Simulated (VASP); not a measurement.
**NaCl: excitons from the Bethe-Salpeter equation**

Aim: the optical spectrum of NaCl with the electron-hole interaction. The cell is of the rock-salt type, one of the forms listed for this formula. The start is a cell from a database of measured crystal structures.

Method: PBE; plane waves and PAW (Na_sv_GW, Cl_GW), in the first sound run; inputs show where later runs differ, in VASP 6.6.1.

Most raw output is cut from this account.

The database entry behind the starting cell differs from later determinations by our own check (an axis about 0.4 % short against later determinations), so it need not match the best structure at ambient conditions.

## 1. Starting point

The structure is cubic, space group Fm-3m (No. 225). The conventional cell has a = 5.620 Å, b = 5.620 Å, c = 5.620 Å, α = 90.00°, β = 90.00°, γ = 90.00°. Na has 6 Cl at 2.81 Å nearest. Nearest to Cl lie 6 Na at 2.81 Å. Farther neighbours and most contacts between anions are not listed.

## 2. Ground state

The orbitals come from a self-consistent PBE run with a tight EDIFF and a narrow smearing. KPOINTS_OPT adds the bands along a path, which shows whether the mesh holds the band edges.

Contents of INCAR:

```
SYSTEM = NaCl
PREC = Accurate
ENCUT = 400
EDIFF = 1E-08
NELM = 100
ISMEAR = 0
SIGMA = 0.01
LREAL = .FALSE.
ALGO = Normal
GGA = PE
NBANDS = 14
LORBIT = 11
LWAVE = .TRUE.
LCHARG = .FALSE.
KPAR = 8
```

Contents of POSCAR:

```
NaCl
1.0
    0.0000000000      2.8100000000      2.8100000000
    2.8100000000      0.0000000000      2.8100000000
    2.8100000000      2.8100000000      0.0000000000
Na Cl
1 1
Direct
    0.0000000000      0.0000000000      0.0000000000
    0.5000000000      0.5000000000      0.5000000000
```

Contents of KPOINTS:

```
Automatic mesh
0
Gamma
6 6 6
0 0 0
```

Contents of KPOINTS_OPT:

```
Line mode
12
Line-mode
Reciprocal
  0.00000000   0.00000000   0.00000000 GAMMA
  0.50000000   0.00000000   0.50000000 X

  0.50000000   0.00000000   0.50000000 X
  0.50000000   0.25000000   0.75000000 W

  0.50000000   0.25000000   0.75000000 W
  0.37500000   0.37500000   0.75000000 K

  0.37500000   0.37500000   0.75000000 K
  0.00000000   0.00000000   0.00000000 GAMMA

  0.00000000   0.00000000   0.00000000 GAMMA
  0.50000000   0.50000000   0.50000000 L

  0.50000000   0.50000000   0.50000000 L
  0.62500000   0.25000000   0.62500000 U

  0.62500000   0.25000000   0.62500000 U
  0.50000000   0.25000000   0.75000000 W

  0.50000000   0.25000000   0.75000000 W
  0.50000000   0.50000000   0.50000000 L

  0.50000000   0.50000000   0.50000000 L
  0.37500000   0.37500000   0.75000000 K

  0.62500000   0.25000000   0.62500000 U
  0.50000000   0.00000000   0.50000000 X
```

PAW data sets: Na_sv_GW and Cl_GW (PBE family, release 64).

On the command line:

```
> mpirun -np 8 vasp_std
```

Wall time 17 s (8 MPI ranks of Intel Xeon Platinum 8259CL at 2.50GHz (Skylake/Cascade Lake), shared host); peak memory 1.3 GiB; 2 min of CPU time.

This step gave:

```yaml
free_energy_toten: -8.850 eV
fermi_energy: -0.7601 eV
pressure: 0.07402 GPa
least_gap_on_mesh_and_path: 5.156 eV
least_direct_gap_on_mesh_and_path: 5.156 eV
```

The highest empty bands on the path are converged less tightly, to about 0.1 eV. The electronic bands at the labelled points (eV, zero at the valence-band top; v1 is the highest filled band, c1 the lowest empty one):

| point | v3 | v2 | v1 | c1 | c2 | c3 | c4 |
| --- | --- | --- | --- | --- | --- | --- | --- |
| Γ | 0.00 | 0.00 | 0.00 | 5.16 | 11.05 | 11.05 | 11.05 |
| 0.45 of the way | -0.96 | -0.28 | -0.28 | 6.90 | 9.28 | 11.04 | 12.19 |
| X | -1.69 | -0.61 | -0.61 | 7.56 | 8.04 | 11.40 | 14.88 |
| 0.45 of the way | -1.58 | -0.77 | -0.68 | 7.99 | 8.45 | 10.97 | 12.94 |
| W | -1.21 | -1.21 | -0.76 | 8.85 | 9.70 | 9.70 | 11.37 |
| 0.55 of the way | -1.38 | -1.12 | -0.61 | 8.52 | 9.12 | 10.36 | 12.02 |
| K | -1.43 | -1.13 | -0.50 | 8.24 | 9.04 | 10.59 | 12.75 |
| 0.45 of the way | -1.33 | -0.56 | -0.19 | 7.59 | 9.64 | 10.55 | 11.79 |
| Γ | 0.00 | 0.00 | 0.00 | 5.16 | 11.05 | 11.05 | 11.05 |
| 0.45 of the way | -0.98 | -0.12 | -0.12 | 6.46 | 10.05 | 11.36 | 11.36 |
| L | -1.95 | -0.27 | -0.27 | 7.28 | 10.72 | 10.92 | 10.92 |
| 0.55 of the way | -1.70 | -0.76 | -0.37 | 8.18 | 9.67 | 10.38 | 11.66 |
| U | -1.43 | -1.13 | -0.50 | 8.24 | 9.04 | 10.59 | 12.75 |
| 0.55 of the way | -1.36 | -1.12 | -0.65 | 8.61 | 9.17 | 10.27 | 11.85 |
| W | -1.21 | -1.21 | -0.76 | 8.85 | 9.70 | 9.70 | 11.37 |
| 0.45 of the way | -1.63 | -0.84 | -0.45 | 8.50 | 9.44 | 10.20 | 11.78 |
| L | -1.95 | -0.27 | -0.27 | 7.28 | 10.72 | 10.92 | 10.92 |
| 0.45 of the way | -1.78 | -0.63 | -0.35 | 7.97 | 9.88 | 10.50 | 11.45 |
| K | -1.43 | -1.13 | -0.50 | 8.24 | 9.04 | 10.59 | 12.75 |
| jump to U | -1.43 | -1.13 | -0.50 | 8.24 | 9.04 | 10.59 | 12.75 |
| 0.45 of the way | -1.61 | -0.80 | -0.57 | 7.83 | 8.37 | 11.11 | 13.62 |
| X | -1.69 | -0.61 | -0.61 | 7.56 | 8.04 | 11.40 | 14.88 |

Of the projections kept (Na, Cl), the largest for each band there; the rest of the weight can lie on other orbitals:

| point | v3 | v2 | v1 | c1 | c2 | c3 | c4 |
| --- | --- | --- | --- | --- | --- | --- | --- |
| Γ | Cl 0.99 | Cl 0.99 | Cl 0.99 | Cl 0.85 | Cl 0.79 | Cl 0.79 | Cl 0.79 |
| X | Cl 0.95 | Cl 0.97 | Cl 0.97 | Cl 0.70 | Cl 0.73 | Cl 0.81 | Na 0.50 |
| W | Cl 0.96 | Cl 0.96 | Cl 0.99 | Cl 0.78 | Cl 0.83 | Cl 0.83 | Na 0.52 |
| K | Cl 0.95 | Cl 0.98 | Cl 0.98 | Cl 0.64 | Cl 0.85 | Cl 0.83 | Cl 0.60 |
| Γ | Cl 0.99 | Cl 0.99 | Cl 0.99 | Cl 0.85 | Cl 0.79 | Cl 0.79 | Cl 0.79 |
| L | Cl 0.98 | Cl 0.99 | Cl 0.99 | Cl 0.60 | Cl 0.90 | Cl 0.58 | Cl 0.58 |

The cell has a gap of 5.16 eV on mesh and path.

## 3. Empty bands

The next step needs empty bands that the ground-state run didn't converge, so the Hamiltonian is diagonalised exactly for NBANDS bands, in a single step. LOPTICS writes the k-derivatives of the orbitals (WAVEDER), which give the long-wavelength limit of the screening.

Contents of INCAR:

```
SYSTEM = NaCl
PREC = Accurate
ENCUT = 400
ISMEAR = 0
SIGMA = 0.01
LREAL = .FALSE.
GGA = PE
NBANDS = 104
ALGO = Exact
NELM = 1
LWAVE = .TRUE.
LCHARG = .FALSE.
LOPTICS = .TRUE.
NEDOS = 1000
CSHIFT = 0.1
```

POSCAR is that of step 2.

KPOINTS is that of step 2.

On the command line:

```
> mpirun -np 8 vasp_std
```

It took 11 s on 8 MPI ranks; peak memory 1.2 GiB.

The gap is read at the computed k points alone, so it is an upper bound if they miss the band edges.

This step gave:

```yaml
gap_on_the_k_mesh: 5.156 eV
least_direct_gap_on_the_k_mesh: 5.156 eV
```

WAVECAR now holds 104 bands for 16 electrons. Its independent-particle dielectric tensor has xx, yy, zz = 2.8, 2.8, 2.8 on this mesh, which isn't tested for convergence in mesh or bands and lacks local fields.

## 4. G0W0

This step: G0W0 on PBE; plane waves and PAW (Na_sv_GW, Cl_GW) (VASP 6.6.1).

One pass of GW corrects the levels to first order, with G and W from the starting orbitals. LWAVE keeps the quasiparticle levels in WAVECAR, and the W files hold the screened interaction for the next step.

Contents of INCAR:

```
SYSTEM = NaCl
PREC = Accurate
ENCUT = 400
ISMEAR = 0
SIGMA = 0.01
LREAL = .FALSE.
GGA = PE
NBANDS = 104
ALGO = EVGW0
NELMGW = 1
ENCUTGW = 100
NOMEGA = 48
PRECFOCK = Fast
NBANDSGW = 16
LWAVE = .TRUE.
LCHARG = .FALSE.
```

POSCAR is that of step 3.

KPOINTS is that of step 3.

On the command line:

```
> mpirun -np 8 vasp_std
```

Run time: 2.7 min. Hardware: 8 MPI ranks; peak memory 1.9 GiB.

This step gave:

```
quasiparticle gap on the mesh                 : 7.895 eV
smallest direct quasiparticle gap on the mesh : 7.895 eV
gap of the starting orbitals on the mesh      : 5.156 eV
```

GW takes the gap from 5.156 to 7.895 eV. The value holds for 104 bands, ENCUTGW = 100 eV and this mesh, and isn't shown to be converged in them.

## 5. BSE, Tamm-Dancoff

This step: BSE on G0W0 on PBE; plane waves and PAW (Na_sv_GW, Cl_GW) (VASP 6.6.1).

The Bethe-Salpeter equation adds the screened attraction of electron and hole to the quasiparticle pairs; ANTIRES = 0 leaves out the coupling to antiresonant pairs.

Contents of INCAR:

```
SYSTEM = NaCl
PREC = Accurate
ENCUT = 400
ISMEAR = 0
SIGMA = 0.01
LREAL = .FALSE.
GGA = PE
NBANDS = 104
ALGO = BSE
NBANDSO = 4
NBANDSV = 4
OMEGAMAX = 25
NEDOS = 1000
CSHIFT = 0.1
PRECFOCK = Fast
LWAVE = .FALSE.
LCHARG = .FALSE.
ENCUTGW = 100
ANTIRES = 0
```

POSCAR is that of step 4.

KPOINTS is that of step 4.

On the command line:

```
> mpirun -np 8 vasp_std
```

Wall time 53 s (8 MPI ranks); peak memory 2.3 GiB; 6.6 min of CPU time.

This step gave:

| Item | Value |
| --- | --- |
| lowest excitation | 6.904 eV |
| direct gap less the lowest excitation | 0.9915 eV |

The imaginary dielectric function, xx has structure finer than the step of the table below, so its rows give means over 1 eV, whole bins alone (the curve runs from 0 to 25 eV). Peaks (eV: height): 6.9: 6.00, 7.6: 8.52, 8.8: 6.38, 10.3: 4.54, 11.4: 3.87, 12.6: 3.97.

From 4 filled and 4 empty bands alone, without any pair above OMEGAMAX = 25 eV, so strength is missing wherever others contribute; lines are broadened by CSHIFT, which also makes the tail under the first line. The imaginary dielectric function, xx by photon energy; means over each step:

| photon energy (eV) | imaginary dielectric function, xx |
| --- | --- |
| 1 | 0.00334 |
| 2 | 0.00732 |
| 3 | 0.0129 |
| 4 | 0.0227 |
| 5 | 0.0457 |
| 6 | 0.169 |
| 7 | 2.48 |
| 8 | 2.39 |
| 9 | 2.55 |
| 10 | 3.01 |
| 11 | 2.93 |
| 12 | 2.34 |
| 13 | 2.50 |
| 14 | 1.53 |
| 15 | 0.881 |
| 16 | 0.317 |
| 17 | 0.0837 |
| 18 | 0.0245 |
| 19 | 0.0140 |
| 20 | 0.0251 |
| 21 | 0.0326 |
| 22 | 0.0282 |
| 23 | 0.0140 |
| 24 | 0.00815 |

Some of the lowest 40 states alone, with states under 2.5 meV apart joined, scaled to the strongest line shown. Lines of the exciton spectrum (strongest = 100):

| position (eV) | lines merged | oscillator strength |
| --- | --- | --- |
| 6.904 | 3 | 72 |
| 7.570 | 3 | 100 |
| 7.945 | 3 | 0.0 |
| 7.966 | 2 | 0.0 |
| 8.050 | 3 | 0.0 |
| 8.078 | 3 | 0.0 |
| 8.081 | 2 | 0.0 |
| 8.362 | 3 | 19 |
| 8.409 | 3 | 0.0 |
| 8.466 | 3 | 0.0 |
| 8.479 | 3 | 0.0 |
| 8.569 | 1 | 0.0 |
| 8.646 | 3 | 1.9 |
| 8.688 | 1 | 0.0 |
| 8.692 | 3 | 0.0 |

The lowest excitation lies at 6.904 eV, -991 meV against the direct gap of these orbitals. No second mesh in this session tests these energies, peaks and heights.

## 6. Without the electron-hole attraction

This step: BSE on G0W0 on PBE, without the electron-hole attraction; plane waves and PAW (Na_sv_GW, Cl_GW) (VASP 6.6.1).

LADDER = .FALSE. removes the attraction and keeps the local fields, which shows what the attraction does.

INCAR, as its differences from that of step 5:

```diff
@@ -19 +19,2 @@
 ANTIRES = 0
+LADDER = .FALSE.
```

POSCAR is that of step 5.

KPOINTS is that of step 5.

On the command line:

```
> mpirun -np 8 vasp_std
```

It took 34 s on 8 MPI ranks; peak memory 2.2 GiB.

This step gave:

```
lowest excitation : 7.898 eV
```

The imaginary dielectric function, xx has structure finer than the step of the table below, so its rows give means over 1 eV, whole bins alone (the curve runs from 0 to 25 eV). Peaks (eV: height): 10.7: 2.99, 11.1: 3.68, 12.5: 2.88, 14.8: 3.52, 15.8: 6.19, 17.7: 11.8.

From 4 filled and 4 empty bands alone, without any pair above OMEGAMAX = 25 eV, so strength is missing wherever others contribute; lines are broadened by CSHIFT, which also makes the tail under the first line. The imaginary dielectric function, xx by photon energy; means over each step:

photon energy (eV), imaginary dielectric function, xx and a bar:
```
        1        0.0 
        2        0.0 
        3        0.0 
        4        0.0 
        5        0.0 
        6        0.0 
        7        0.0 
        8        0.2 ##
        9        0.8 #######
       10        1.2 ###########
       11        2.4 #######################
       12        2.3 #####################
       13        1.8 #################
       14        1.7 ###############
       15        2.0 ###################
       16        3.2 ##############################
       17        2.2 ####################
       18        3.2 ##############################
       19        0.1 #
       20        0.0 
       21        0.0 
       22        0.0 
       23        0.0 
       24        0.0
```

The lowest excitation lies at 7.898 eV, +994 meV against the Tamm-Dancoff singlet. No second mesh in this session tests these energies, peaks and heights.

## 7. Independent quasiparticles

This step: BSE on G0W0 on PBE, independent quasiparticles; plane waves and PAW (Na_sv_GW, Cl_GW) (VASP 6.6.1).

With LADDER and LHARTREE off the pairs don't interact at all, so the lowest line must equal the direct gap.

INCAR, as its differences from that of step 6:

```diff
@@ -20 +20,2 @@
 LADDER = .FALSE.
+LHARTREE = .FALSE.
```

POSCAR is that of step 6.

KPOINTS is that of step 6.

On the command line:

```
> mpirun -np 8 vasp_std
```

The job ended after 17 s (8 MPI ranks; peak memory 2.1 GiB; 2 min of CPU time).

Numbers from this step:

```yaml
lowest_excitation: 7.895 eV
```

The imaginary dielectric function, xx has structure finer than the step of the table below, so its rows give means over 0.5 eV, whole bins alone (the curve runs from 0 to 25 eV). Peaks (eV: height): 10.64: 3.28, 11.14: 4.67, 11.96: 3.89, 12.46: 5.71, 14.14: 4.55, 14.59: 4.35, 15.47: 3.82.

From 4 filled and 4 empty bands alone, without any pair above OMEGAMAX = 25 eV, so strength is missing wherever others contribute; lines are broadened by CSHIFT, which also makes the tail under the first line. Table of imaginary dielectric function, xx by photon energy; means over each step:

| photon energy (eV) | imaginary dielectric function, xx |
| --- | --- |
| 0.5 | 7.3e-4 |
| 1.0 | 0.00151 |
| 1.5 | 0.00231 |
| 2.0 | 0.00316 |
| 2.5 | 0.00412 |
| 3.0 | 0.00516 |
| 3.5 | 0.00636 |
| 4.0 | 0.00778 |
| 4.5 | 0.00950 |
| 5.0 | 0.0116 |
| 5.5 | 0.0144 |
| 6.0 | 0.0183 |
| 6.5 | 0.0241 |
| 7.0 | 0.0348 |
| 7.5 | 0.0833 |
| 8.0 | 0.273 |
| 8.5 | 0.294 |
| 9.0 | 1.09 |
| 9.5 | 0.731 |
| 10.0 | 1.63 |
| 10.5 | 2.25 |
| 11.0 | 3.02 |
| 11.5 | 3.44 |
| 12.0 | 3.02 |
| 12.5 | 4.47 |
| 13.0 | 3.14 |
| 13.5 | 3.48 |
| 14.0 | 4.19 |
| 14.5 | 3.45 |
| 15.0 | 2.33 |
| 15.5 | 2.72 |
| 16.0 | 1.12 |
| 16.5 | 0.701 |
| 17.0 | 0.666 |
| 17.5 | 0.344 |
| 18.0 | 0.0914 |
| 18.5 | 0.0547 |
| 19.0 | 0.0293 |
| 19.5 | 0.0222 |
| 20.0 | 0.0177 |
| 20.5 | 0.0147 |
| 21.0 | 0.0126 |
| 21.5 | 0.0107 |
| 22.0 | 0.00944 |
| 22.5 | 0.00840 |
| 23.0 | 0.00724 |
| 23.5 | 0.00648 |
| 24.0 | 0.00582 |
| 24.5 | 0.00528 |

The lowest excitation lies at 7.895 eV, +992 meV against the Tamm-Dancoff singlet. No second mesh in this session tests these energies, peaks and heights.

## 8. Summary

This step: BSE on G0W0 on PBE; plane waves and PAW (VASP 6.6.1).

No new run; the numbers come from the runs before.

Cost is wall time times ranks on a shared host, for this step alone, without the steps before it. Excitations by level:

| level | first excitation (eV) | cost (core minutes) |
| --- | --- | --- |
| BSE, Tamm-Dancoff | 6.904 | 7.07 |
| without the electron-hole attraction | 7.898 | 4.53 |
| independent quasiparticles | 7.895 | 2.24 |

## 9. Outcome

| Item | Value |
| --- | --- |
| BSE, Tamm-Dancoff | lowest vertical excitation 6.904 eV; direct gap 7.895 eV |
| without the electron-hole attraction | lowest vertical excitation 7.898 eV; direct gap 7.895 eV |
| independent quasiparticles | lowest vertical excitation 7.895 eV; direct gap 7.895 eV |

**Reading.** The Bethe-Salpeter equation puts the lowest vertical singlet excitation at 6.904 eV, 0.99 eV below the direct gap of 7.895 eV; the states within 10 meV of it carry 72 % of the strength of the strongest such group among the lowest 40 states. The attraction moves the centre of weight of eps2 xx over the computed range by -3.62 eV against the run without the attraction. The spectra were run on one mesh, so the distance from the gap isn't shown to be converged; coarse meshes tend to overstate it. Bands, response cutoff and mesh of the GW step weren't tested in this session. Only the bands set by NBANDSO and NBANDSV form pairs, and any pair above OMEGAMAX = 25 eV is dropped, so the spectrum is that of this window; the window can cut degenerate bands. Not tabulated here, as repeats of values shown or as unfit to read for their mesh, reference level or band range: eps2 curves (empty bands); eps1 curves and static values (BSE, empty bands, independent quasiparticles, without the electron-hole attraction); line lists of runs without attraction (independent quasiparticles, without the electron-hole attraction).

## Going back to the frequency grid

The frequency grid of the run of step 4 drew no warning, which doesn't mean that it is fine enough. NOMEGA = 48 has to cover frequencies up to 189 eV, and near 10 eV its points are 1.51 eV apart. Unless CSHIFT is set, fewer frequencies also mean a wider broadening of the response, and a wide broadening shifts the quasiparticle levels.

The rerun takes more frequencies, sets the end of the grid's dense part (OMEGAMAX), and fixes CSHIFT so that grid and broadening can be tested one at a time. After a fresh ground state and empty bands, the GW step runs with these changes:

```diff
-NOMEGA = 48
+NOMEGA = 384
+MAXMEM = 1400
+OMEGAMAX = 30
+CSHIFT = 0.2
```

MAXMEM only caps each rank's memory. Started by `mpirun -np 8 vasp_std`, it gives these band edges in OUTCAR:

```text
 k-point   1 :       0.0000    0.0000    0.0000
  band No.  KS-energies  QP-energies   sigma(KS)   V_xc(KS)     V^pw_x(r,r')   Z            occupation Imag(sigma)
    ...
      8      -0.8754      -2.6539     -16.7629     -14.5356     -18.8681       0.7985       2.0000       0.0265
      9       4.2803       5.1954      -7.0999      -8.1647      -4.1182       0.8595       0.0000      -0.0298
```

All runs of the test:

| run | NOMEGA | OMEGAMAX (eV) | CSHIFT (eV) | spacing near 10 eV (eV) | gap (eV) | wall time |
| --- | --- | --- | --- | --- | --- | --- |
| first run | 48 | default | default | 1.51 | 7.895 | 2.7 min |
| the same again | 48 | default | default | 1.51 | 7.895 | 1.9 min |
| test | 192 | 30 | 0.4 | 0.30 | 7.853 | 2.1 min |
| test | 192 | 30 | 0.2 | 0.30 | 7.857 | 2.1 min |
| rerun | 384 | 30 | 0.2 | 0.15 | 7.849 | 2.2 min |

Doubling the grid from 192 to 384 points moves the gap by 7 meV. Halving the broadening from 0.4 to 0.2 eV moves it by 4 meV. That leaves about 0.02 eV of doubt from the frequency integration. Differences are taken before rounding. The first run was on 8 MPI ranks of Intel Xeon Platinum 8259CL at 2.50GHz (Skylake/Cascade Lake), shared host. The new runs used another build of VASP 6.6.1, on 8 MPI ranks of AMD EPYC (Zen 3) in a virtual machine, shared host.

The Bethe-Salpeter steps read the quasiparticle levels and the screening, so they were run again on the new ones:

| step | lowest excitation, first (eV) | rerun (eV) | below the direct gap, first (eV) | below it, rerun (eV) | wall time |
| --- | --- | --- | --- | --- | --- |
| BSE, Tamm-Dancoff | 6.904 | 6.861 | 0.991 | 0.989 | 53 s → 42 s |
| without the electron-hole attraction | 7.898 | 7.852 | -0.003 | -0.003 | 34 s → 32 s |
| independent quasiparticles | 7.895 | 7.849 | 0.000 | 0.000 | 17 s → 14 s |

The quasiparticle gap on this mesh is 7.85 eV, not 7.90 eV: the first grid put it 0.05 eV too high. The GW correction to the starting gap is +2.69 eV in place of +2.74 eV. Any other number above that rests on the quasiparticle levels is still that of the coarse grid. Convergence in the bands, the response cutoff and the k mesh is a separate matter, which this test doesn't settle.

[Lines on the potential files, build, host, timing and source positions are cut from VASP's logs without a mark.]

[Logs are printed without paths, hosts, clocks, repeated set-up lines and the standing remarks that a program may print on its own settings, such as how far it seeks lower states.]

[Hosts, paths, dates, database ids (printed as entryN), source tags and the programs' standing remarks are cut or masked in the printed files.]

[Pressures printed for these runs are not shown converged in the cutoff: they can be off by several GPa and have the wrong sign.]

[In band tables of VASP the shares of atoms and orbitals are scaled to a sum of 1 inside the atoms' spheres.]
